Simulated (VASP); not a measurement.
**Hf2S: relaxation of cell and atoms with PBE**

The system is Hf2S, a slab with vacuum.

```xyz
3
Lattice="3.6400 0.0000 0.0000 -1.8200 3.1523 0.0000 0.0000 0.0000 22.0000" Properties=species:S:1:pos:R:3 pbc="T T T"
S     0.0000    0.0000   11.0000
Hf    0.0000    2.1016   12.7920
Hf    0.0000    2.1016    9.2080
```

* Program: VASP 6.6.1
* Task: relaxation of cell and atoms
* Functional: PBE
* Potentials or basis: VASP PAW PBE potentials, release 64 (S, Hf_pv)
* Cutoff: 500 eV
* k mesh: 15 × 15 × 1
* Occupations: fermi-dirac, width 0.05 eV
* Spin: no spin polarisation
* Dipole correction: yes
* Further INCAR settings: ALGO = Normal; EDIFF = 1e-07; NELMDL = -8; IBRION = 2; EDIFFG = -0.01; NSW = 80; ISIF = 3

```
Relaxed cell                          : a = 3.236 Å, b = 3.236 Å, c = 21.514 Å, α = 90.00°, β = 90.00°, γ = 120.00°
Space group after relaxing (to 0.1 Å) : P-6m2 (No. 187)
Energy gained by relaxing             : 476.1 meV/atom
Ionic steps                           : 9
Largest force after relaxing          : 0.007 eV/Å
Band gap on the k mesh                : zero (bands 13 and 14 overlap by 0.61 eV)
```

Forces on the atoms (eV/Å):
```
S    0.000  0.000  0.000
Hf   0.000  0.000  0.007
Hf   0.000  0.000 -0.007
```

The path:
```
step  energy change (eV)  largest force (eV/Å)  pressure (GPa)  volume (Å³)
   1              0.0000                1.6070           -5.53       252.44
   2             -0.0272                4.3933           12.76       160.18
   3             -1.3613                0.4428           -0.27       198.47
   4             -1.3634                0.5303           -0.01       197.16
   5             -1.3635                0.6000            0.20       196.15
   6             -1.4251                0.1623            0.13       194.80
   7             -1.4280                0.0507            0.16       194.40
   8             -1.4278                0.0487           -0.19       196.14
   9             -1.4284                0.0069            0.00       195.16
```

Final structure:
```xyz
3
Lattice="3.2365 0.0000 0.0000 -1.6182 2.8029 0.0000 0.0000 0.0000 21.5137" Properties=species:S:1:pos:R:3 pbc="T T T"
S     0.0000    0.0000   10.7568
Hf    0.0000    1.8686   12.5002
Hf    0.0000    1.8686    9.0134
```

Levels at points of the mesh, in eV from the Fermi level:
```
           k point  band 9  band 10  band 11  band 12  band 13  band 14  band 15  band 16  band 17
(0.00, 0.00, 0.00)   -3.75    -2.94    -2.94    -0.98    -0.55     0.81     0.91     0.91     1.62
```

Run time: 25 min on 1 thread of Oxide Virtual Turin-like Processor (shared host), peak memory 0.41 GiB.

Caveat: the volume moved by over 15 % at a fixed basis, so the end points are rough; the relaxation moved the vacuum too, so the length across it says nothing of the material; spin-orbit coupling is left out, which moves the levels of the heavy elements.

Follow-up:

A setting needs another look in the VASP run above. ISIF = 3 relaxes the whole cell, including the vector across the vacuum. That length has no physical value to relax to, so the relaxed volume means nothing, and if the vacuum shrinks the periodic images begin to interact. Only the in-plane vectors should relax.

The run was repeated with this line in the INCAR, all else as before:

```
LATTICE_CONSTRAINTS = .TRUE. .TRUE. .FALSE.
```

|  | first run | second run |
| --- | --- | --- |
| length of the vector across the vacuum (Å) | 21.514 | 22.000 |
| relaxed length of the first cell vector (Å) | 3.236 | 3.236 |
| relaxed length of the second cell vector (Å) | 3.236 | 3.236 |

The first run's third vector and volume are artefacts of the relaxation. The in-plane vectors agree to 0.002 Å, so those stand.

Both runs used VASP 6.6.1, the later one in a build with local bug fixes that don't change this comparison. The second took 7.5 min on one core of an Intel Xeon 6975P-C, on a shared host.

Launch command:

```sh
cat potpaw_PBE.64/S/POTCAR potpaw_PBE.64/Hf_pv/POTCAR > POTCAR
mpirun -np 1 vasp_std > vasp.out
```
